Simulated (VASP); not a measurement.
Write the native input for VASP 6.6.1 that does the following.

```
Task                   : single point
Functional             : LDA
Potentials or basis    : VASP PAW LDA potentials, release 64 (Pb_d, Se)
Cutoff                 : 400 eV
k mesh                 : 3 × 3 × 1
Occupations            : fermi-dirac, width 0.1 eV
Spin                   : no spin polarisation
Dipole correction      : yes
Further INCAR settings : ALGO = Normal; EDIFF = 1e-06; NBANDS = 28; NELMDL = -8
```

The structure of PbSe (Clausthalite) lies in POSCAR:

```
PbSe
1.0
    4.3284130000      0.0000000000      0.0000000000
    0.0000000000      4.3284130000      0.0000000000
    0.0000000000      0.0000000000      9.0606501841
Pb Se
2 2
Direct
    0.0000000000      0.0000000000      0.3311020665
    0.5000000000      0.5000000000      0.6688979335
    0.5000000000      0.5000000000      0.3311020665
    0.0000000000      0.0000000000      0.6688979335
```

One way to write it, as run:

INCAR

```
SYSTEM = PbSe
PREC = Accurate ; ENCUT = 400
EDIFF = 1E-6 ; ISMEAR = -1
SIGMA = 0.1 ; LREAL = .False.
LASPH = .True. ; NELM = 120
ALGO = Normal ; ISIF = 2
LWAVE = .False. ; LCHARG = .False.
LDIPOL = .True. ; IDIPOL = 3
DIPOL = 0.5 0.5 0.500 ; GGA = CA
NBANDS = 28 ; GGA_COMPAT = .False.
NELMDL = -8
```

KPOINTS

```
Automatic mesh
0
Gamma
  3 3 1
  0 0 0
```

Potentials or basis: VASP PAW LDA potentials, release 64 (Pb_d, Se).

Run with:

```sh
$ cat potpaw_LDA.64/Pb_d/POTCAR potpaw_LDA.64/Se/POTCAR > POTCAR
$ mpirun -np 1 vasp_std > vasp.out
```

Results of the run:

```json
{"Largest force": "0.723 eV/Å", "Band gap on the k mesh": "2.13 eV, direct"}
```

Caveat: the k points lie up to 0.48 Å⁻¹ apart; spin-orbit coupling is left out, which moves the levels of the heavy elements.

It took 8.1 s on 1 thread of AMD EPYC 9R14 (Zen 4), with other jobs on the host, peak memory 0.14 GiB.

A closer look at the VASP input:

The output of the VASP run above holds a warning:

```
The minimum charge density times volume of the cell along the axis
of the dipole correction is larger 1E-1, which could mean that your
workfunction is not accurate as there is no field free region in
your cell. Please consider either increasing the size of your cell
along the dipole correction (vacuum dimension) or perhaps
increasing the precision of your calculation.
```

The vacuum is too thin. The density hasn't died away where the dipole correction puts its step in the potential, so the correction isn't reliable.

The run was repeated with 8 Å more vacuum around the slab, and nothing else changed.

The warning no longer appears.

|  | first run | second run |
| --- | --- | --- |
| gap on the k mesh (eV) | 2.13 | 1.86 |
| energy per atom, σ → 0 (eV) | -4.5764 | -4.5492 |
| largest force on an atom (eV/Å) | 0.723 | 0.801 |

With the change the energy per atom rises by 0.0272 eV and the gap falls by 0.27 eV. As far as this setting goes, the second run's values are the better ones. The other settings are as before, and weren't tested.

Both runs used VASP 6.6.1, the later one in a build with local bug fixes that don't change this comparison. The second took 21 s on one core of an Intel Xeon Platinum 8259CL, on a shared host.
